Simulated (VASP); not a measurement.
Write the native input for VASP 6.6.1 that does the following.

```
Task                   : relaxation of cell and atoms
Functional             : LDA
Potentials or basis    : VASP PAW LDA potentials, release 64 (Bi_d)
Cutoff                 : 600 eV
k mesh                 : 6 × 6 × 1
Occupations            : fermi-dirac, width 0.02 eV
Spin                   : no spin polarisation
Dipole correction      : yes
Further INCAR settings : ALGO = Normal; EDIFF = 1e-07; IBRION = 2; EDIFFG = -0.005; NSW = 80; ISIF = 3
```

The structure of Bi lies in POSCAR:

```
Bi
1.0
    4.3503262602      0.0000000000      0.0000000000
   -2.1751631301      3.7674930561      0.0000000000
    0.0000000000      0.0000000000     27.0530695984
Bi
2
Direct
    0.3333333333      0.6666666667      0.3124841456
    0.6666666667      0.3333333333      0.3760342028
```

One way to write it, as run:

INCAR

```
  PREC = Accurate
  ENCUT = 600
  EDIFF = 1E-7
  ISMEAR = -1
  SIGMA = 0.02
  LREAL = False
  LASPH = True
  NELM = 80
  ALGO = Normal
  ISIF = 3
  LWAVE = False
  LCHARG = False
  LDIPOL = True
  IDIPOL = 3
  DIPOL = 0.5 0.5 0.344
  GGA = CA
  IBRION = 2
  NSW = 80
  EDIFFG = -0.005
```

KPOINTS

```
regular mesh
0
Gamma
  6 6 1
```

Potentials or basis: VASP PAW LDA potentials, release 64 (Bi_d).

Run with:

```console
$ cat potpaw_LDA.64/Bi_d/POTCAR > POTCAR
$ mpirun -np 1 vasp_std > vasp.out
```

It gave:

```
Relaxed cell                          : a = 4.223 Å, b = 4.223 Å, c = 26.986 Å, α = 90.00°, β = 90.00°, γ = 120.00°
Space group after relaxing (to 0.1 Å) : P-3m1 (No. 164)
Energy gained by relaxing             : 21.4 meV/atom
Ionic steps                           : 5
```

It took 4.6 min on 1 thread of AMD EPYC 9R45 96-Core Processor (Zen 5), on a shared host, peak memory 0.44 GiB.

Checking the settings:

There is a fault in the input of the VASP run above. ISIF = 3 relaxes the whole cell, including the vector across the vacuum. That length has no physical value to relax to, so the relaxed volume means nothing, and if the vacuum shrinks the periodic images begin to interact. Only the in-plane vectors should relax.

So the calculation was run again with this line in the INCAR, all else as before:

```
LATTICE_CONSTRAINTS = .TRUE. .TRUE. .FALSE.
```

|  | first run | second run |
| --- | --- | --- |
| length of the vector across the vacuum (Å) | 26.986 | 27.053 |
| relaxed length of the first cell vector (Å) | 4.223 | 4.223 |
| relaxed length of the second cell vector (Å) | 4.223 | 4.223 |
| gap on the k mesh (eV) | 0.57 | 0.57 |

The first run's third vector and volume are artefacts of the relaxation. The in-plane vectors agree to 0.002 Å, so those stand.

Both runs used VASP 6.6.1, the later one in a build with local bug fixes that don't change this comparison. The second took 270 s on one core of an Intel Xeon 6975P-C, on a shared host.
